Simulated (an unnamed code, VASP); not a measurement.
## Cross-check of WSeS between VASP and the unnamed code

One calculation is typed for both programs; each brings its own data sets. How far apart do they land? The cell is taken from a series of runs on this material, whose earlier steps may have relaxed, scaled, displaced or heated it; both programs get it as it stands.

Method: plane waves, with VASP 6.6.1 beside it; PBEsol, in the unnamed code.

### Step 1. The structure

The cell holds 3 atoms: 1 W, 1 S and 1 Se. Its edges and angles: a = 3.239 Å, b = 3.215 Å, c = 30.400 Å, α = 90.0°, β = 90.0°, γ = 120.2°. Vacuum lies along c.

Structure file:

```xyz
3
Lattice="3.2391 0.0000 0.0000 -1.6195 2.7773 0.0000 0.0000 0.0000 30.4000" Properties=species:S:1:pos:R:3
W     0.0000    1.8491   10.0242
S     1.6195    0.9272   11.5517
Se    1.6195    0.9268    8.3241
```

### Step 2. VASP: zone-centre phonons, PBEsol, pair 1

Second derivatives magnify differences that forces hide, and they need a tight electronic threshold.

Lines of VASP's logs that name or quote its potential files are left out.

Contents of INCAR:

```
SYSTEM = WSeS
PREC = Accurate
ENCUT = 600
EDIFF = 1E-08
NELM = 120
ISMEAR = 0
SIGMA = 0.01
LREAL = .FALSE.
ALGO = Normal
GGA = PS
NBANDS = 15
LASPH = .TRUE.
LORBIT = 11
LWAVE = .FALSE.
LCHARG = .FALSE.
ISIF = 2
LDIPOL = .TRUE.
IDIPOL = 3
DIPOL = 0.5 0.5 0.328
LVHAR = .TRUE.
IBRION = 8
GGA_COMPAT = .FALSE.
EFERMI = MIDGAP
NELMDL = -8
KPAR = 2
```

Contents of POSCAR:

```
WSeS
1.0
    3.2390661806      0.0000000000      0.0000000000
   -1.6195330903      2.7773401950      0.0000000000
    0.0000000000      0.0000000000     30.4000000000
W S Se
1 1 1
Direct
    0.3328974759      0.6657949517      0.3297440651
    0.6669157359      0.3338314719      0.3799888948
    0.6668534548      0.3337069097      0.2738196716
```

Contents of KPOINTS:

```
Automatic mesh
0
Gamma
12 12 1
0 0 0
```

Potentials, in the order of the species: W, S and Se (PBE family, release 64).

Launch:

```console
mpirun -np 2 vasp_std
```

Numbers of over 12 decimals in the logs are rounded to 6 here.

Log:

```text
[banner, memory and clock lines left out]
running    2 mpi-ranks, on    1 nodes
 distrk:  each k-point on    1 cores,    2 groups
 distr:  one band on    1 cores,    1 groups

 POSCAR found type information on POSCAR W S Se
 POSCAR found :  3 types and       3 ions
|                                                                             |
|               ----> ADVICE to this user running VASP <----                  |
|                                                                             |
|     You enforced a specific xc type in the INCAR file but a different       |
|     [... a line on the potential file left out ...]
|     I HOPE YOU KNOW WHAT YOU ARE DOING!                                     |
|                                                                             |

 LDA part: xc-table for (Slater+PW92), standard interpolation
 POSCAR, INCAR and KPOINTS ok, starting setup
 FFT: planning ... GRIDC
 FFT: planning ... GRID_SOFT
 FFT: planning ... GRID
 WAVECAR not read
 entering main loop
       N       E                     dE             d eps       ncg     rms          rms(c)
DAV:   1     0.143191732442E+03    0.14319E+03   -0.60867E+03  1290   0.946E+02
DAV:   2    -0.705168516281E+01   -0.15024E+03   -0.13907E+03  2284   0.162E+02
DAV:   3    -0.251137424157E+02   -0.18062E+02   -0.17941E+02  1865   0.719E+01
DAV:   4    -0.254828978079E+02   -0.36916E+00   -0.36751E+00  1671   0.129E+01
DAV:   5    -0.254905837212E+02   -0.76859E-02   -0.76834E-02  1759   0.174E+00
DAV:   6    -0.254908942498E+02   -0.31053E-03   -0.31052E-03  1796   0.365E-01
DAV:   7    -0.254909066011E+02   -0.12351E-04   -0.12351E-04  1831   0.672E-02
DAV:   8    -0.254909072211E+02   -0.62002E-06   -0.61999E-06  1829   0.150E-02    0.257E+01
DAV:   9    -0.244947567110E+02    0.99615E+00   -0.25922E+00  1998   0.120E+01    0.108E+01
DAV:  10    -0.243529777525E+02    0.14178E+00   -0.10824E+00  1738   0.803E+00    0.549E+00
DAV:  11    -0.242748362198E+02    0.78142E-01   -0.16347E-01  1640   0.361E+00    0.773E-01
DAV:  12    -0.242737290278E+02    0.11072E-02   -0.29117E-02  1801   0.117E+00    0.356E-01
DAV:  13    -0.242721402690E+02    0.15888E-02   -0.60250E-03  1773   0.564E-01    0.144E-01
DAV:  14    -0.242720797670E+02    0.60502E-04   -0.50224E-04  1801   0.172E-01    0.801E-02
[...]
DAV:  25    -0.242726226300E+02   -0.43324E-05   -0.15348E-07  1577   0.114E-03    0.380E-04
DAV:  26    -0.242726233831E+02   -0.75309E-06   -0.61583E-09  1504   0.306E-04    0.166E-04
DAV:  27    -0.242726245578E+02   -0.11747E-05   -0.20511E-08  1322   0.373E-04    0.825E-05
DAV:  28    -0.242726247259E+02   -0.16817E-06   -0.12727E-10  1492   0.122E-04    0.665E-05
DAV:  29    -0.242726249389E+02   -0.21300E-06   -0.10525E-09  1192   0.116E-04    0.291E-05
DAV:  30    -0.242726249643E+02   -0.25363E-07    0.46340E-10  1429   0.542E-05    0.249E-05
DAV:  31    -0.242726249841E+02   -0.19794E-07    0.59279E-10  1261   0.363E-05    0.166E-05
DAV:  32    -0.242726249904E+02   -0.63421E-08    0.64893E-10  1310   0.215E-05
   1 F= -.24272625E+02 E0= -.24272625E+02  d E =0.000000E+00
 Linear response reoptimize wavefunctions to high precision
DAV:   1    -0.242726249907E+02   -0.30900E-09    0.68621E-10  1394   0.862E-06
DAV:   2    -0.242726249908E+02   -0.34561E-10    0.68396E-10  1345   0.357E-06
 Linear response DOF=           9
 Linear response progress:
  Degree of freedom:   1/  9
       N       E                     dE             d eps       ncg     rms          rms(c)
RMM:   1    -0.114771075088E+00   -0.11477E+00   -0.10367E-01  4090   0.178E+00
RMM:   2    -0.110047949600E+00    0.47231E-02   -0.33197E-03  3472   0.362E-01    0.174E-01
RMM:   3    -0.109504127141E+00    0.54382E-03   -0.31023E-04  3541   0.962E-02    0.103E-01
RMM:   4    -0.109320518405E+00    0.18361E-03   -0.35960E-04  3457   0.115E-01    0.137E-02
RMM:   5    -0.109359367862E+00   -0.38849E-04   -0.64228E-06  3913   0.159E-02    0.339E-03
[...]
RMM:   8    -0.939121481855E-01    0.16112E-05   -0.17114E-07  4068   0.358E-04    0.141E-04
RMM:   9    -0.939115081203E-01    0.64007E-06   -0.78258E-08  4081   0.120E-04    0.717E-05
RMM:  10    -0.939114519357E-01    0.56185E-07   -0.27051E-08  4137   0.658E-05    0.124E-05
RMM:  11    -0.939114856597E-01   -0.33724E-07   -0.24960E-08  4151   0.511E-05    0.455E-06
RMM:  12    -0.939114892341E-01   -0.35743E-08   -0.46600E-09  4108   0.482E-05    0.151E-06
 first order change of Fermi-energy  -0.30466E-03
 force on displaced ion       2 direction 1 : -10.418  -0.001  -0.001
 Linear response progress:
  Degree of freedom:   5/  9
       N       E                     dE             d eps       ncg     rms          rms(c)
RMM:   1    -0.948745592977E-01   -0.94875E-01    0.95816E-03  3093   0.208E+00
RMM:   2    -0.931607682204E-01    0.17138E-02   -0.24443E-03  2085   0.382E-01    0.133E-01
RMM:   3    -0.933467444247E-01   -0.18598E-03   -0.11751E-04  2114   0.682E-02    0.769E-02
RMM:   4    -0.936175632635E-01   -0.27082E-03   -0.75262E-05  2215   0.454E-02    0.136E-02
RMM:   5    -0.935603381660E-01    0.57225E-04   -0.34839E-06  2309   0.107E-02    0.532E-03
RMM:   6    -0.935370706508E-01    0.23268E-04   -0.60027E-07  2287   0.363E-03    0.237E-03
[...]
RMM:   8    -0.146341170344E+00   -0.91309E-04   -0.21922E-06  2295   0.644E-03    0.243E-03
RMM:   9    -0.146403201915E+00   -0.62032E-04   -0.18733E-06  2227   0.474E-03    0.121E-03
RMM:  10    -0.146458804859E+00   -0.55603E-04   -0.12472E-06  2296   0.353E-03    0.614E-04
RMM:  11    -0.146478197517E+00   -0.19393E-04   -0.73267E-07  2402   0.218E-03    0.317E-04
RMM:  12    -0.146481931736E+00   -0.37342E-05   -0.75673E-07  2414   0.135E-03    0.166E-04
RMM:  13    -0.146487754124E+00   -0.58224E-05   -0.19793E-07  2445   0.102E-03    0.956E-05
RMM:  14    -0.146485916378E+00    0.18377E-05    0.16894E-07  2507   0.566E-04    0.574E-05
[...]
RMM:  19    -0.146482700538E+00    0.13753E-06   -0.32581E-08  2306   0.461E-05    0.274E-06
RMM:  20    -0.146482662281E+00    0.38256E-07   -0.15589E-08  2292   0.409E-05    0.137E-06
RMM:  21    -0.146482691318E+00   -0.29036E-07   -0.40479E-08  2208   0.379E-05    0.769E-07
RMM:  22    -0.146482743117E+00   -0.51799E-07   -0.24526E-08  2222   0.375E-05    0.851E-07
RMM:  23    -0.146482787412E+00   -0.44296E-07    0.20496E-09  2001   0.366E-05    0.649E-07
RMM:  24    -0.146482836420E+00   -0.49008E-07    0.93308E-09  2211   0.368E-05    0.499E-07
RMM:  25    -0.146482853304E+00   -0.16884E-07   -0.67568E-10  1989   0.364E-05    0.281E-07
RMM:  26    -0.146482859489E+00   -0.61842E-08   -0.47244E-09  1990   0.363E-05    0.870E-08
 first order change of Fermi-energy   0.12900E+01
 force on displaced ion       2 direction 3 :   0.000  -0.167 -19.597
 Linear response progress:
  Degree of freedom:   7/  9
       N       E                     dE             d eps       ncg     rms          rms(c)
RMM:   1    -0.700032299937E-01   -0.70003E-01    0.37556E-02  5308   0.149E+00
RMM:   2    -0.691369083540E-01    0.86632E-03   -0.17872E-03  3638   0.293E-01    0.946E-02
RMM:   3    -0.692303437623E-01   -0.93435E-04   -0.73966E-05  3743   0.466E-02    0.567E-02
RMM:   4    -0.693830202703E-01   -0.15268E-03   -0.32236E-05  3797   0.322E-02    0.696E-03
RMM:   5    -0.693477427142E-01    0.35278E-04   -0.72540E-07  3863   0.658E-03    0.205E-03
RMM:   6    -0.693375208995E-01    0.10222E-04    0.25644E-08  4023   0.183E-03    0.549E-04
RMM:   7    -0.693408872504E-01   -0.33664E-05   -0.86105E-08  3857   0.748E-04    0.160E-04
RMM:   8    -0.693404577929E-01    0.42946E-06   -0.33105E-08  4101   0.169E-04    0.361E-05
RMM:   9    -0.693402566893E-01    0.20110E-06    0.27803E-09  4126   0.561E-05    0.167E-05
RMM:  10    -0.693400961431E-01    0.16055E-06    0.38276E-09  3889   0.440E-05    0.351E-06
RMM:  11    -0.693400949511E-01    0.11921E-08    0.15801E-08  4142   0.303E-05    0.267E-06
 first order change of Fermi-energy  -0.22077E-03
 force on displaced ion       3 direction 1 :  -9.142  -0.001   0.001
 Linear response progress:
  Degree of freedom:   8/  9
       N       E                     dE             d eps       ncg     rms          rms(c)
RMM:   1    -0.697140270033E-01   -0.69714E-01    0.35992E-02  3030   0.148E+00
RMM:   2    -0.687912050933E-01    0.92282E-03   -0.17785E-03  2111   0.289E-01    0.941E-02
RMM:   3    -0.688772742094E-01   -0.86069E-04   -0.68589E-05  2162   0.448E-02    0.565E-02
RMM:   4    -0.690279137180E-01   -0.15064E-03   -0.30999E-05  2204   0.319E-02    0.692E-03
RMM:   5    -0.689955518102E-01    0.32362E-04   -0.10671E-06  2265   0.644E-03    0.256E-03
RMM:   6    -0.689841149897E-01    0.11437E-04   -0.29655E-07  2310   0.224E-03    0.711E-04
RMM:   7    -0.689844033909E-01   -0.28840E-06    0.24002E-09  2305   0.556E-04    0.322E-04
RMM:   8    -0.689861796212E-01   -0.17762E-05   -0.13452E-08  2173   0.378E-04    0.703E-05
RMM:   9    -0.689859872589E-01    0.19236E-06   -0.29227E-09  2407   0.101E-04    0.229E-05
RMM:  10    -0.689857485035E-01    0.23876E-06    0.85556E-10  2273   0.490E-05    0.614E-06
RMM:  11    -0.689857275199E-01    0.20984E-07   -0.49560E-10  2404   0.325E-05    0.180E-06
RMM:  12    -0.689857311819E-01   -0.36620E-08   -0.10532E-08  2178   0.284E-05    0.105E-06
 first order change of Fermi-energy  -0.66890E-03
 force on displaced ion       3 direction 2 :  -0.000  -9.247   0.140
 Linear response progress:
  Degree of freedom:   9/  9
       N       E                     dE             d eps       ncg     rms          rms(c)
RMM:   1    -0.147416184385E+00   -0.14742E+00    0.73236E-02  3669   0.200E+00
RMM:   2    -0.128045948601E+00    0.19370E-01   -0.12399E-02  2249   0.694E-01    0.325E-01
RMM:   3    -0.123542532167E+00    0.45034E-02   -0.13914E-02  2296   0.418E-01    0.233E-01
[... 3 lines left out ...]
RMM:   7    -0.123070508595E+00   -0.15997E-03   -0.11393E-05  2181   0.183E-02    0.580E-03
RMM:   8    -0.123084371717E+00   -0.13863E-04   -0.52099E-07  2245   0.398E-03    0.333E-03
RMM:   9    -0.123162605966E+00   -0.78234E-04   -0.23018E-06  2228   0.563E-03    0.142E-03
RMM:  10    -0.123218884084E+00   -0.56278E-04   -0.13460E-06  2321   0.384E-03    0.719E-04
RMM:  11    -0.123248455674E+00   -0.29572E-04   -0.91302E-07  2436   0.267E-03    0.352E-04
RMM:  12    -0.123254757179E+00   -0.63015E-05   -0.73764E-07  2499   0.177E-03    0.271E-04
RMM:  13    -0.123259277900E+00   -0.45207E-05    0.22465E-07  2480   0.788E-04    0.128E-04
RMM:  14    -0.123258291279E+00    0.98662E-06    0.43771E-07  2526   0.705E-04    0.631E-05
[...]
RMM:  19    -0.123254237017E+00    0.85379E-07   -0.81083E-08  2330   0.410E-05    0.335E-06
RMM:  20    -0.123254176462E+00    0.60556E-07   -0.50810E-08  2343   0.398E-05    0.269E-06
RMM:  21    -0.123254237107E+00   -0.60645E-07   -0.42838E-08  2264   0.344E-05    0.198E-06
RMM:  22    -0.123254304376E+00   -0.67269E-07    0.11265E-08  2222   0.331E-05    0.167E-06
RMM:  23    -0.123254354105E+00   -0.49730E-07    0.80396E-09  2256   0.322E-05    0.702E-07
RMM:  24    -0.123254387781E+00   -0.33676E-07    0.55044E-09  2083   0.316E-05    0.802E-07
RMM:  25    -0.123254415723E+00   -0.27941E-07    0.10166E-08  2138   0.315E-05    0.270E-07
RMM:  26    -0.123254425601E+00   -0.98787E-08    0.78647E-09  1951   0.312E-05    0.163E-07
 first order change of Fermi-energy  -0.14985E+01
 force on displaced ion       3 direction 3 :  -0.000   0.140 -18.645
 Linear response finished
```

Hardware: 2 MPI ranks of Intel Xeon Platinum 8375C at 2.90GHz (Ice Lake), shared host.

OUTCAR, selected parts (step 2):

```text
ion  position               nearest neighbor table
   1  0.333  0.666  0.330-   2 2.40   2 2.41   2 2.41   3 2.52   3 2.52   3 2.52
   2  0.667  0.334  0.380-   1 2.40   1 2.41   1 2.41
   3  0.667  0.334  0.274-   1 2.52   1 2.52   1 2.52

  LATTYP: Found a base centered orthorhombic cell.
 ALAT       =     3.2390661806
 B/A-ratio  =     1.7149017897
 C/A-ratio  =     9.3854210766

 Subroutine GETGRP returns: Found  2 space group operations
 (whereof  2 operations were pure point group operations)

The static configuration has the point symmetry C_1h.

 Found     43 irreducible k-points:

   k-points           NKPTS =     43   k-points in BZ     NKDIM =     43   number of bands    NBANDS=     15

   dimension x,y,z NGX =    28 NGY =   28 NGZ =  250
   dimension x,y,z NGXF=    56 NGYF=   56 NGZF=  500

   ENCUT  =  600.0 eV  44.10 Ry    6.64 a.u.   6.47  6.42 60.72*2*pi/ulx,y,z

   NELECT =      18.0000    total number of electrons

 k-points in reciprocal lattice and weights: Automatic mesh
   0.00000000  0.00000000  0.00000000       0.007
   0.08333333  0.00000000  0.00000000       0.028
   0.16666667  0.00000000  0.00000000       0.028
   0.25000000  0.00000000  0.00000000       0.028
   0.33333333  0.00000000  0.00000000       0.028
   0.41666667  0.00000000  0.00000000       0.028
   0.50000000  0.00000000  0.00000000       0.014
   0.00000000  0.08333333  0.00000000       0.014
   0.08333333  0.08333333  0.00000000       0.028
[...]
0.16666667  0.41666667  0.00000000       0.014
   0.00000000  0.50000000  0.00000000       0.007

 dipolmoment           0.000000      0.000000      0.034021 electrons x Angstroem

 average (electrostatic) potential at core
       1 -48.5382       2 -94.6252       3 -61.2622

  Total       -0.8828270     -0.2709471     -0.0717234      0.0000000     -0.0000728      0.0000000
  in kB       -5.1720617     -1.5873499     -0.4201932      0.0000000     -0.0004264      0.0000000
  external PRESSURE =      -2.3932016 kB  Pullay stress =       0.0000000 kB

  energy-cutoff  :      600.00
  volume of cell :      273.48
      direct lattice vectors                 reciprocal lattice vectors
     3.239066181  0.000000000  0.000000000     0.308730956  0.180028360  0.000000000
    -1.619533090  2.777340195  0.000000000     0.000000000  0.360056720  0.000000000
     0.000000000  0.000000000 30.400000000     0.000000000  0.000000000  0.032894737

 POSITION                                       TOTAL-FORCE (eV/Angst)
 -----------------------------------------------------------------------------------
      0.00000      1.84914     10.02422         0.000000     -0.000832      0.012610
      1.61953      0.92716     11.55166        -0.000000      0.000414     -0.027130
      1.61953      0.92682      8.32412        -0.000000      0.000417      0.014521
 -----------------------------------------------------------------------------------
    total drift:                                0.000000     -0.000187     -0.000029

 Eigenvectors and eigenvalues of the dynamical matrix
 ----------------------------------------------------

   1 f  =   13.112375 THz    82.387484 2PiTHz  437.381760 cm-1    54.228402 meV
             X         Y         Z           dx          dy          dz
      0.000000  1.849139 10.024220     0.000000   -0.007178   -0.387368
      1.619533  0.927164 11.551662    -0.000000    0.018016    0.915960
      1.619533  0.926818  8.324118    -0.000000   -0.000474    0.102892

   2 f  =    9.957686 THz    62.565985 2PiTHz  332.152647 cm-1    41.181661 meV
             X         Y         Z           dx          dy          dz
      0.000000  1.849139 10.024220    -0.000000    0.463372   -0.010667
      1.619533  0.927164 11.551662     0.000000   -0.872988    0.015017
      1.619533  0.926818  8.324118     0.000000   -0.150749    0.010650

   3 f  =    9.893209 THz    62.160866 2PiTHz  330.001933 cm-1    40.915007 meV
             X         Y         Z           dx          dy          dz
      0.000000  1.849139 10.024220     0.463074    0.000000    0.000000
      1.619533  0.927164 11.551662    -0.873543   -0.000000    0.000000
      1.619533  0.926818  8.324118    -0.149950   -0.000000   -0.000000

   4 f  =    8.518499 THz    53.523309 2PiTHz  284.146546 cm-1    35.229666 meV
             X         Y         Z           dx          dy          dz
      0.000000  1.849139 10.024220     0.000000   -0.001522    0.396016
      1.619533  0.927164 11.551662     0.000000   -0.013716    0.266433
      1.619533  0.926818  8.324118    -0.000000    0.011199   -0.878561

   5 f  =    6.096135 THz    38.303149 2PiTHz  203.345191 cm-1    25.211579 meV
             X         Y         Z           dx          dy          dz
      0.000000  1.849139 10.024220     0.000000    0.402251    0.006202
      1.619533  0.927164 11.551662     0.000000    0.358690   -0.000113
      1.619533  0.926818  8.324118    -0.000000   -0.842196   -0.014271

   6 f  =    6.064167 THz    38.102286 2PiTHz  202.278841 cm-1    25.079369 meV
             X         Y         Z           dx          dy          dz
      0.000000  1.849139 10.024220     0.402663   -0.000000   -0.000000
      1.619533  0.927164 11.551662     0.358062   -0.000000    0.000000
      1.619533  0.926818  8.324118    -0.842410    0.000000    0.000000

   7 f/i=    0.000621 THz     0.003902 2PiTHz    0.020713 cm-1     0.002568 meV
             X         Y         Z           dx          dy          dz
      0.000000  1.849139 10.024220     0.789573   -0.000000   -0.000000
      1.619533  0.927164 11.551662     0.329719   -0.000000    0.000000
      1.619533  0.926818  8.324118     0.517552   -0.000000   -0.000000

   8 f/i=    0.000902 THz     0.005667 2PiTHz    0.030086 cm-1     0.003730 meV
             X         Y         Z           dx          dy          dz
      0.000000  1.849139 10.024220    -0.000000   -0.789574   -0.000045
      1.619533  0.927164 11.551662    -0.000000   -0.329726    0.000021
      1.619533  0.926818  8.324118    -0.000000   -0.517546   -0.000095

   9 f/i=    0.797627 THz     5.011635 2PiTHz   26.605956 cm-1     3.298717 meV
             X         Y         Z           dx          dy          dz
      0.000000  1.849139 10.024220    -0.000000   -0.000282   -0.832445
      1.619533  0.927164 11.551662    -0.000000   -0.001032   -0.299675
      1.619533  0.926818  8.324118    -0.000000    0.001234   -0.466076

 ELASTIC MODULI CONTR FROM IONIC RELAXATION (kBar)
 Direction    XX          YY          ZZ          XY          YZ          ZX
 --------------------------------------------------------------------------------
 XX         -99.7089    -70.0361   -224.5438     -0.0000      4.0216     -0.0000
 YY         -70.0361    -97.9969   -220.9783     -0.0000     -4.2233     -0.0000
 ZZ        -224.5438   -220.9783   -588.4937     -0.0000      0.1658      0.0000
 XY          -0.0000     -0.0000     -0.0000     -7.3773     -0.0000      5.6265
 YZ           4.0216     -4.2233      0.1658     -0.0000   -295.8891     -0.0000
 ZX          -0.0000     -0.0000      0.0000      5.6265     -0.0000   -265.8367
 --------------------------------------------------------------------------------

 vacuum level on the upper side and lower side of the slab         2.567         1.882
```

This run has no spin polarisation, so a moment on W, if there is one, isn't seen. The gap is read on the k-mesh alone, so it is an upper bound where the band edges lie off the mesh. Energies printed during the response cycles are not total energies of the cell. The PAW data sets were made with PBE, which is usual practice but a small mismatch for other functionals. The data set W keeps the semicore shell frozen, which is cheaper and a little less accurate.

### Rerun: the dipole correction in a response run

The input of VASP's phonon run in step 2 combines linear response (IBRION = 8) with the dipole correction (LDIPOL). VASP doesn't warn of that, but in this version the combination can spoil the modes that move atoms along the normal. The modes show it: a free slab can be moved in any direction at no cost, so three of them must be zero, yet only two lie within 10 cm⁻¹ of zero.

The rerun leaves the dipole correction out. Changes to INCAR:

```diff
-LDIPOL = .TRUE.
-IDIPOL = 3
-DIPOL = 0.5 0.5 0.328
-LVHAR = .TRUE.
-KPAR = 2
+KPAR = 8
```

KPAR shares the k points among the ranks. Before and after:

| run | LDIPOL |
| --- | --- |
| first run | on |
| rerun | off |
| finite displacements | on |

The modes in cm⁻¹, with imaginary ones negative and each column sorted, so that a row need not be the same vibration throughout:

| no. | first run | rerun | finite displacements |
| --- | --- | --- | --- |
| 1 | -26.6 | 0.0 | 0.0 |
| 2 | 0.0 | 0.0 | 0.0 |
| 3 | 0.0 | 0.0 | 0.0 |
| 4 | 202.3 | 202.3 | 202.3 |
| 5 | 203.3 | 203.3 | 203.3 |
| 6 | 284.1 | 282.2 | 282.2 |
| 7 | 330.0 | 330.0 | 330.0 |
| 8 | 332.2 | 332.2 | 332.1 |
| 9 | 437.4 | 419.8 | 419.8 |

Finite displacements (IBRION = 6) are an independent check, and do work with the dipole correction. Row by row, the rerun and that check differ by at most 0.1 cm⁻¹. The first run was on 2 MPI ranks of Intel Xeon Platinum 8375C at 2.90GHz (Ice Lake), shared host. The new runs used another build of VASP 6.6.1, on 8 MPI ranks of AMD EPYC (Zen 3) in a virtual machine, shared host.

Row by row, the first run and the rerun differ most at no. 1 (-26.6 against 0.0 cm⁻¹) and no. 9 (437.4 against 419.8 cm⁻¹). These values supersede the first ones. Other numbers and conclusions above still rest on the first settings, and may be off too.

(Part 1 of 2 ends here.)

[Lines on the potential files, build, host, timing and source positions are cut from VASP's logs without a mark.]

[Logs are printed without paths, hosts, clocks, repeated set-up lines and the standing remarks that a program may print on its own settings, such as how far it seeks lower states.]

[Hosts, paths, dates, database ids (printed as entryN), source tags and the programs' standing remarks are cut or masked in the printed files.]

[VASP runs that did not converge can be left out without a line of their own.]
